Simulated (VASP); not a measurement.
# Al in VASP: notebook

Aim: see how the results for Al move with the level of theory and the settings. Levels: PBE, LDA, PBEsol. Tasks: relaxation of the atoms.

Everything below comes from runs of VASP 6.6.1. Logs are shortened: lines on timing, memory, paths and dates and some standing lists are left out, and cuts for length are marked.

## 1. The cell of the first run

The cell holds a slab with vacuum, 11 atoms: a = 4.040 Å, b = 2.857 Å, c = 30.283 Å, α = 90.00°, β = 90.00°, γ = 90.00°.

## 2. Relaxation of the atoms, PBE

The input, INCAR:

```
SYSTEM = Al
PREC = Accurate
ENCUT = 520
EDIFF = 1E-6
ISMEAR = 1
SIGMA = 0.1
LREAL = .FALSE.
LASPH = .TRUE.
NELM = 100
ALGO = Normal
ISIF = 2
LWAVE = .FALSE.
LCHARG = .FALSE.
LDIPOL = .TRUE.
IDIPOL = 3
DIPOL = 0.5 0.5 0.500
GGA = PE
IBRION = 2
NSW = 60
EDIFFG = -0.01
KPAR = 4
```

The input, KPOINTS:

```
Automatic mesh
0
G
  8 11 1
  0 0 0
```

The input, POSCAR:

```
Al
1.0
    4.0398158760      0.0000000000      0.0000000000
    0.0000000000      2.8565812000      0.0000000000
    0.0000000000      0.0000000000     30.2829060020
Al
11
Direct
    0.0000000000      0.0000000000      0.2641754394
    0.5000000000      0.5000000000      0.3113403515
    0.0000000000      0.0000000000      0.3585052637
    0.5000000000      0.5000000000      0.4056701758
    0.0000000000      0.0000000000      0.4528350879
    0.5000000000      0.5000000000      0.5000000000
    0.0000000000      0.0000000000      0.5471649121
    0.5000000000      0.5000000000      0.5943298242
    0.0000000000      0.0000000000      0.6414947363
    0.5000000000      0.5000000000      0.6886596485
    0.0000000000      0.0000000000      0.7358245606
```

Potentials or basis: VASP PAW PBE potentials, release 64 (Al).

On the command line:

```sh
$ cat potpaw_PBE.64/Al/POTCAR > POTCAR
$ mpirun -np 4 vasp_std > vasp.out
```

OUTCAR:

```text
SYSTEM = Al
   PREC = Accurate
   ENCUT = 520
   EDIFF = 1E-6
   ISMEAR = 1
   LREAL = .FALSE.
   LASPH = .TRUE.
   NELM = 100
   ISIF = 2
   GGA = PE
   IBRION = 2
   NSW = 60
   EDIFFG = -0.01

 ion  position               nearest neighbor table
   1  0.000  0.000  0.264-   2 2.86   2 2.86   2 2.86   2 2.86   3 2.86
   2  0.500  0.500  0.311-   1 2.86   1 2.86   1 2.86   1 2.86   3 2.86   3 2.86   3 2.86   3 2.86
                             4 2.86
   3  0.000  0.000  0.359-   5 2.86   4 2.86   4 2.86   4 2.86   4 2.86   2 2.86   2 2.86   2 2.86
                             2 2.86   1 2.86
   4  0.500  0.500  0.406-   6 2.86   3 2.86   3 2.86   3 2.86   3 2.86   5 2.86   5 2.86   5 2.86
                             5 2.86   2 2.86
   5  0.000  0.000  0.453-   3 2.86   7 2.86   6 2.86   4 2.86   4 2.86   6 2.86   4 2.86   6 2.86
                             4 2.86   6 2.86
   6  0.500  0.500  0.500-   4 2.86   8 2.86   7 2.86   5 2.86   5 2.86   7 2.86   5 2.86   7 2.86
                             5 2.86   7 2.86
   7  0.000  0.000  0.547-   9 2.86   5 2.86   8 2.86   6 2.86   6 2.86   8 2.86   6 2.86   8 2.86
                             6 2.86   8 2.86
   8  0.500  0.500  0.594-   6 2.86   9 2.86   9 2.86   9 2.86   9 2.86   7 2.86   7 2.86   7 2.86
                             7 2.86  10 2.86
   9  0.000  0.000  0.641-   7 2.86   8 2.86   8 2.86   8 2.86   8 2.86  10 2.86  10 2.86  10 2.86
                            10 2.86  11 2.86
  10  0.500  0.500  0.689-  11 2.86  11 2.86  11 2.86  11 2.86   9 2.86   9 2.86   9 2.86   9 2.86
                             8 2.86
  11  0.000  0.000  0.736-  10 2.86  10 2.86  10 2.86  10 2.86   9 2.86

  LATTYP: Found a simple orthorhombic cell.
 ALAT       =     2.8565812000
 B/A-ratio  =     1.4142135627
 C/A-ratio  =    10.6011010651

  Lattice vectors:

 A1 = (   0.0000000000,  -2.8565812000,   0.0000000000)
 A2 = (   4.0398158760,   0.0000000000,   0.0000000000)
 A3 = (   0.0000000000,   0.0000000000,  30.2829060020)

Analysis of symmetry for initial positions (statically):
=====================================================================
 Subroutine PRICEL returns:
 Original cell was already a primitive cell.

 Routine SETGRP: Setting up the symmetry group for a
 simple orthorhombic supercell.

 Subroutine GETGRP returns: Found  8 space group operations
 (whereof  8 operations were pure point group operations)
 out of a pool of  8 trial point group operations.

The static configuration has the point symmetry D_2h.

Analysis of symmetry for dynamics (positions and initial velocities):
=====================================================================
 Subroutine PRICEL returns:
 Original cell was already a primitive cell.

 Routine SETGRP: Setting up the symmetry group for a
 simple orthorhombic supercell.

 Subroutine GETGRP returns: Found  8 space group operations
 (whereof  8 operations were pure point group operations)
 out of a pool of  8 trial point group operations.

The dynamic configuration has the point symmetry D_2h.

 Subroutine INISYM returns: Found  8 space group operations
 (whereof  8 operations are pure point group operations),
 and found     1 'primitive' translations

----------------------------------------------------------------------------------------

                                     Primitive cell

  volume of cell :     349.4666

  direct lattice vectors                    reciprocal lattice vectors
     4.039815876  0.000000000  0.000000000     0.247536034  0.000000000  0.000000000
     0.000000000  2.856581200  0.000000000     0.000000000  0.350068817  0.000000000
     0.000000000  0.000000000 30.282906002     0.000000000  0.000000000  0.033021930

  length of vectors
     4.039815876  2.856581200 30.282906002     0.247536034  0.350068817  0.033021930

  position of ions in fractional coordinates (direct lattice)
     0.000000000  0.000000000  0.264175439
     0.500000000  0.500000000  0.311340352
     0.000000000  0.000000000  0.358505264
     0.500000000  0.500000000  0.405670176
     0.000000000  0.000000000  0.452835088
[... 45 lines left out ...]
 Found     30 irreducible k-points:

 Following reciprocal coordinates:
            Coordinates               Weight
  0.000000  0.000000  0.000000      1.000000
  0.125000  0.000000  0.000000      2.000000
  0.250000  0.000000  0.000000      2.000000
  0.375000  0.000000  0.000000      2.000000
  0.500000  0.000000  0.000000      1.000000
  0.000000  0.090909  0.000000      2.000000
[... 16 lines left out ...]
  0.250000  0.363636  0.000000      4.000000
  0.375000  0.363636  0.000000      4.000000
 [... further k-points ...]
   k-points           NKPTS =     30   k-points in BZ     NKDIM =     30   number of bands    NBANDS=     22
   number of dos      NEDOS =    301   number of ions     NIONS =     11
   total plane-waves  NPLWV = 172800
   dimension x,y,z NGX =    30 NGY =   24 NGZ =  240
   dimension x,y,z NGXF=    60 NGYF=   48 NGZF=  480
   ions per type =              11
   NGX,Y,Z   is equivalent  to a cutoff of  12.35, 13.97, 13.18 a.u.
   NGXF,Y,Z  is equivalent  to a cutoff of  24.69, 27.93, 26.35 a.u.
 SYSTEM =  Al
   PREC   = accura    normal or accurate (medium, high low for compatibility)
   ISTART =      0    job   : 0-new  1-cont  2-samecut
   ICHARG =      2    charge: 1-file 2-atom 10-const
   ISPIN  =      1    spin polarized calculation?
   LNONCOLLINEAR =      F non collinear calculations
   LSORBIT =      F    spin-orbit coupling
   LASPH  =      T    aspherical Exc in radial PAW
   ENCUT  =  520.0 eV  38.22 Ry    6.18 a.u.   7.51  5.31 56.31*2*pi/ulx,y,z
   NELM   =    100;   NELMIN=  2; NELMDL= -5     # of ELM steps
   EDIFF  = 0.1E-05   stopping-criterion for ELM
   LREAL  =      F    real-space projection
   EDIFFG = -.1E-01   stopping-criterion for IOM
   NSW    =     60    number of steps for IOM
   IBRION =      2    ionic relax: 0-MD 1-quasi-New 2-CG
   NFREE  =      1    steps in history (QN), initial steepest desc. (CG)
   ISIF   =      2    stress and relaxation
   ISYM   =      2    0-nonsym 1-usesym 2-fastsym
   POTIM  = 0.5000    time-step for ionic-motion
   TEBEG  =    0.0;   TEEND  =   0.0 temperature during run
   PSTRESS=    0.0 pullay stress
   NELECT =      33.0000    total number of electrons
   NUPDOWN=      -1.0000    fix difference up-down
   EMIN   =  10.00;   EMAX   =-10.00  energy-range for DOS
   EFERMI =   0.00;   METHOD = LEGACY
   ISMEAR =     1;   SIGMA  =   0.10  broadening in eV -4-tet -1-fermi 0-gaus
   EFERMI_NEDOS =   21; number of points for ismear=-14 and -15
   IALGO  =     38    algorithm
   IMIX   =      4    mixing-type and parameters
     AMIX     =   0.40;   BMIX     =  1.00
     AMIX_MAG =   1.60;   BMIX_MAG =  1.00
  volume/ion in A,a.u.               =      31.77       214.39
  Fermi-wavevector in a.u.,A,eV,Ry     =   0.745494  1.408780  7.561595  0.555762
  Thomas-Fermi vector in A             =   1.841094
   LORBIT       =      0    0 simple, 1 ext, 2 COOP (PROOUT), +10 PAW based schemes
   GGA     = PE    functional components
   LHFCALC =     F    Hartree Fock is set to
   AEXX    =    0.0000 exact exchange contribution
   IVDW    =     0    specifies the selected vdW correction
   LEPSILON=     F    determine dielectric tensor
   LRPA    =     F    only Hartree local field effects (RPA)
 conjugate gradient relaxation of ions
 non-spin polarized calculation
 Methfessel and Paxton  Order N= 1 SIGMA  =   0.10
  energy-cutoff  :      520.00
  volume of cell :      349.47
 maximum number of plane-waves:      9467
   NGX = 15   NGY = 11   NGZ =113

--------------------------------------- Ionic step        1  -------------------------------------------

 number of electron      33.0000000 magnetization

 Free energy of the ion-electron system (eV)
  ---------------------------------------------------
  ext. energy  EPLUGINS =         0.00000000
  ---------------------------------------------------
  free energy    TOTEN  =       -39.78691478 eV

  energy without entropy =      -39.78672042  energy(sigma->0) =      -39.78685000

------------------------ aborting loop because EDIFF is reached ----------------------------------------

  FORCE on cell =-STRESS in cart. coord.  units (eV):
  Direction    XX          YY          ZZ          XY          YZ          ZX
  --------------------------------------------------------------------------------------
  -------------------------------------------------------------------------------------
  Total       -1.1448554     -1.3871316     -1.2931403      0.0000000      0.0000000      0.0000000
  in kB       -5.2487454     -6.3594939     -5.9285778      0.0000000      0.0000000      0.0000000
  external PRESSURE =      -5.8456057 kB  Pullay stress =       0.0000000 kB
[... 116 lines left out ...]
  FREE ENERGIE OF THE ION-ELECTRON SYSTEM (eV)
  ---------------------------------------------------
  free  energy   TOTEN  =       -39.8178496841 eV

  energy  without entropy=      -39.8187471920  energy(sigma->0) =      -39.81814885

 dipolmoment           0.000000      0.000000     -0.000000 electrons x Angstroem

[... ionic steps 4 to 9 ...]

--------------------------------------- Ionic step       10  -------------------------------------------

 number of electron      33.0000000 magnetization

------------------------ aborting loop because EDIFF is reached ----------------------------------------
[... 85 lines left out ...]
--------------------------------------- Ionic step       12  -------------------------------------------

 number of electron      33.0000000 magnetization

 dipolmoment           0.000000      0.000000      0.000000 electrons x Angstroem

 Free energy of the ion-electron system (eV)
  ---------------------------------------------------
  ext. energy  EPLUGINS =         0.00000000
  ---------------------------------------------------
  free energy    TOTEN  =       -39.82249122 eV

  energy without entropy =      -39.82139998  energy(sigma->0) =      -39.82212748

 E-fermi :   2.3030     XC(G=0):  -5.9397

 val. band max:        2.2831544622   @ k =   0.5000   0.3636   0.0000
 cond. band min:       2.3044450558   @ k =   0.5000   0.0000   0.0000
 fundamental gap:      0.0212905936
 Fermi energy:         2.3029746189

 k-point     1 :       0.0000    0.0000    0.0000
  band No.  band energies     occupation
      1      -8.7670      2.00000
      2      -8.3831      2.00000
      3      -7.6871      2.00000
      4      -6.7800      2.00000
      5      -5.6212      2.00000
      6      -4.1877      2.00000
[... 589 lines left out ...]
     21       2.6828     -0.00000
     22       2.8717     -0.00000

 [... further k-points ...]

------------------------ aborting loop because EDIFF is reached ----------------------------------------

 vacuum level on the upper side and lower side of the slab       (xc-potential included)        -0.091        -0.091

  FORCE on cell =-STRESS in cart. coord.  units (eV):
  Direction    XX          YY          ZZ          XY          YZ          ZX
  --------------------------------------------------------------------------------------
  -------------------------------------------------------------------------------------
  Total       -0.4943713     -1.1352240      0.0183938      0.0000000      0.0000000      0.0000000
  in kB       -2.2665125     -5.2045892      0.0843288      0.0000000      0.0000000      0.0000000
  external PRESSURE =      -2.4622577 kB  Pullay stress =       0.0000000 kB
[... 26 lines left out ...]
  FREE ENERGIE OF THE ION-ELECTRON SYSTEM (eV)
  ---------------------------------------------------
  free  energy   TOTEN  =       -39.8224912223 eV

  energy  without entropy=      -39.8213999848  energy(sigma->0) =      -39.82212748

 reached required accuracy - stopping structural energy minimisation

 vacuum level on the upper side and lower side of the slab         6.219         6.219
```

Run time: 9.2 min. Hardware: 4 MPI ranks of Intel Xeon Platinum 8488C (Sapphire Rapids), shared host; peak memory 0.54 GiB.

Results:

- Free energy: -39.8225 eV
- Energy gained by relaxing: 3.2 meV/atom
- Ionic steps: 12
- Largest force after relaxing: 0.008 eV/Å

Forces on the atoms (eV/Å):
```
Al   0.000  0.000  0.004
Al   0.000  0.000 -0.005
Al   0.000  0.000  0.003
Al   0.000  0.000 -0.008
Al   0.000  0.000  0.003
Al   0.000  0.000  0.000
Al   0.000  0.000 -0.003
Al   0.000  0.000  0.008
Al   0.000  0.000 -0.003
Al   0.000  0.000  0.005
Al   0.000  0.000 -0.004
```

The path:
| step | energy change (eV) | largest force (eV/Å) | pressure (GPa) |
| --- | --- | --- | --- |
| 1 | 0.0000 | 0.2523 | -0.58 |
| 2 | -0.0112 | 0.2173 | -0.55 |
| 3 | -0.0309 | 0.1002 | -0.43 |
| 4 | -0.0328 | 0.0907 | -0.37 |
| 5 | -0.0346 | 0.0398 | -0.34 |
| 6 | -0.0350 | 0.0164 | -0.33 |
| 7 | -0.0351 | 0.0126 | -0.32 |
| 8 | -0.0353 | 0.0183 | -0.31 |
| 9 | -0.0353 | 0.0226 | -0.30 |
| 10 | -0.0354 | 0.0194 | -0.30 |
| 11 | -0.0355 | 0.0122 | -0.28 |
| 12 | -0.0356 | 0.0083 | -0.25 |

Final structure:
```cif
data_structure
_symmetry_space_group_name_H-M 'P 1'
_symmetry_Int_Tables_number 1
_cell_length_a 4.0398
_cell_length_b 2.8566
_cell_length_c 30.2829
_cell_angle_alpha 90.000
_cell_angle_beta 90.000
_cell_angle_gamma 90.000
_cell_volume 349.47
loop_
_atom_site_label
_atom_site_type_symbol
_atom_site_fract_x
_atom_site_fract_y
_atom_site_fract_z
_atom_site_occupancy
Al1 Al 0.00000 0.00000 0.26717 1
Al2 Al 0.50000 0.50000 0.31043 1
Al3 Al 0.00000 0.00000 0.35947 1
Al4 Al 0.50000 0.50000 0.40492 1
Al5 Al 0.00000 0.00000 0.45244 1
Al6 Al 0.50000 0.50000 0.50000 1
Al7 Al 0.00000 0.00000 0.54756 1
Al8 Al 0.50000 0.50000 0.59508 1
Al9 Al 0.00000 0.00000 0.64053 1
Al10 Al 0.50000 0.50000 0.68957 1
Al11 Al 0.00000 0.00000 0.73283 1
```

Levels at points of the mesh, in eV from the Fermi level:
| k point | band 14 | band 15 | band 16 | band 17 | band 18 | band 19 |
| --- | --- | --- | --- | --- | --- | --- |
| (0.00, 0.00, 0.00) | -1.13 | -1.04 | -0.43 | -0.20 | 0.04 | 0.63 |
| (0.50, 0.00, 0.00) | -2.37 | -1.67 | -0.55 | 0.00 | 1.29 | 1.72 |

Caveat: the highest band isn't always empty, so the run may have too few bands.

## 3. Relaxation of the atoms, LDA

This run uses another cell than the first one.

INCAR, as its differences from that of step 2:

```diff
@@ -16,3 +16,2 @@
 DIPOL = 0.5 0.5 0.500
-GGA = PE
 IBRION = 2
```

The input, KPOINTS:

```
regular mesh
0
G
  8 12 1
  0 0 0
```

The input, POSCAR:

```
Al
1.0
    3.9826522310      0.0000000000      0.0000000000
    0.0000000000      2.8161604000      0.0000000000
    0.0000000000      0.0000000000     30.0808019980
Al
11
Direct
    0.0000000000      0.0000000000      0.2659503560
    0.5000000000      0.5000000000      0.3127602848
    0.0000000000      0.0000000000      0.3595702136
    0.5000000000      0.5000000000      0.4063801424
    0.0000000000      0.0000000000      0.4531900712
    0.5000000000      0.5000000000      0.5000000000
    0.0000000000      0.0000000000      0.5468099288
    0.5000000000      0.5000000000      0.5936198576
    0.0000000000      0.0000000000      0.6404297864
    0.5000000000      0.5000000000      0.6872397152
    0.0000000000      0.0000000000      0.7340496440
```

Potentials or basis: VASP PAW LDA potentials, release 64 (Al).

On the command line:

```sh
$ cat potpaw_LDA.64/Al/POTCAR > POTCAR
$ mpirun -np 4 vasp_std > vasp.out
```

Wall time 7.9 min (4 MPI ranks of Intel Xeon Platinum 8488C (Sapphire Rapids), shared host); peak memory 0.44 GiB.

The run converged. Its results:

* Free energy: -44.4345 eV
* Energy gained by relaxing: 2.1 meV/atom
* Ionic steps: 8
* Largest force after relaxing: 0.010 eV/Å

Forces on the atoms (eV/Å):
```
Al   0.000  0.000 -0.003
Al   0.000  0.000 -0.001
Al   0.000  0.000 -0.010
Al   0.000  0.000 -0.004
Al   0.000  0.000 -0.002
Al   0.000  0.000  0.000
Al   0.000  0.000  0.002
Al   0.000  0.000  0.004
Al   0.000  0.000  0.010
Al   0.000  0.000  0.001
Al   0.000  0.000  0.003
```

Step by step:
| step | energy change (eV) | largest force (eV/Å) | pressure (GPa) |
| --- | --- | --- | --- |
| 1 | 0.0000 | 0.2132 | -0.56 |
| 2 | -0.0072 | 0.1727 | -0.54 |
| 3 | -0.0202 | 0.0570 | -0.47 |
| 4 | -0.0095 | 0.1570 | -0.26 |
| 5 | -0.0221 | 0.0610 | -0.42 |
| 6 | -0.0230 | 0.0336 | -0.41 |
| 7 | -0.0233 | 0.0171 | -0.41 |
| 8 | -0.0233 | 0.0096 | -0.41 |

Final structure:
```
Al
1.0
     3.98265    0.00000    0.00000
     0.00000    2.81616    0.00000
     0.00000    0.00000   30.08080
Al
11
Direct
  0.00000 0.00000 0.26770
  0.50000 0.50000 0.31075
  0.00000 0.00000 0.35975
  0.50000 0.50000 0.40557
  0.00000 0.00000 0.45325
  0.50000 0.50000 0.50000
  0.00000 0.00000 0.54675
  0.50000 0.50000 0.59443
  0.00000 0.00000 0.64025
  0.50000 0.50000 0.68925
  0.00000 0.00000 0.73230
```

Levels at points of the mesh, in eV from the Fermi level:
| k point | band 12 | band 13 | band 14 | band 15 | band 16 | band 17 | band 18 | band 19 | band 20 | band 21 |
| --- | --- | --- | --- | --- | --- | --- | --- | --- | --- | --- |
| (0.00, 0.00, 0.00) | -1.84 | -1.49 | -1.09 | -1.05 | -0.40 | -0.23 | 0.04 | 0.67 | 1.46 | 1.47 |
| (0.50, 0.00, 0.00) | -4.22 | -3.24 | -2.44 | -1.70 | -0.63 | -0.03 | 1.23 | 1.74 | 2.97 | 3.51 |
| (0.00, 0.50, 0.00) | -1.58 | -0.60 | -0.40 | 0.84 | 1.27 | 1.34 | 1.37 | 1.68 | 1.75 | 2.28 |
| (0.50, 0.50, 0.00) | -3.11 | -2.83 | -2.74 | -2.63 | -2.10 | -1.77 | -1.72 | -1.64 | -0.84 | -0.56 |

Caveat: the highest band isn't always empty, so the run may have too few bands.

(Continued in part 2 of 2.)

A closer look at the VASP input:

The output of one of the VASP runs behind these results (Al, PBE, 8×11×1 mesh) holds a warning:

```
Your highest band is occupied at some k-points! Unless you are
performing a calculation for an insulator or semiconductor, without
unoccupied bands, you have included TOO FEW BANDS!! Please increase
the parameter NBANDS in file INCAR to ensure that the highest band
is unoccupied at all k-points. It is always recommended to include
a few unoccupied bands to accelerate the convergence of
molecular-dynamics runs (even for insulators or semiconductors),
since the presence of unoccupied bands improves wavefunction
prediction and helps to suppress 'band-crossings'.
```

With 22 bands the highest one wasn't always empty. A run without an empty band can't tell whether further states should be occupied, and if they should, its results are off.

The run was repeated with this line in the INCAR, all else as before:

```
NBANDS = 31
```

The warning no longer appears.

|  | first run | second run |
| --- | --- | --- |
| energy per atom, σ → 0 (eV) | -3.6202 | -3.6202 |
| pressure (GPa) | -0.25 | -0.25 |

Here the values hardly move, which could only be known by checking.

Both runs used VASP 6.6.1, the later one in a build with local bug fixes. The second took 20 min on one core of an Intel Xeon 6975P-C, on a shared host.
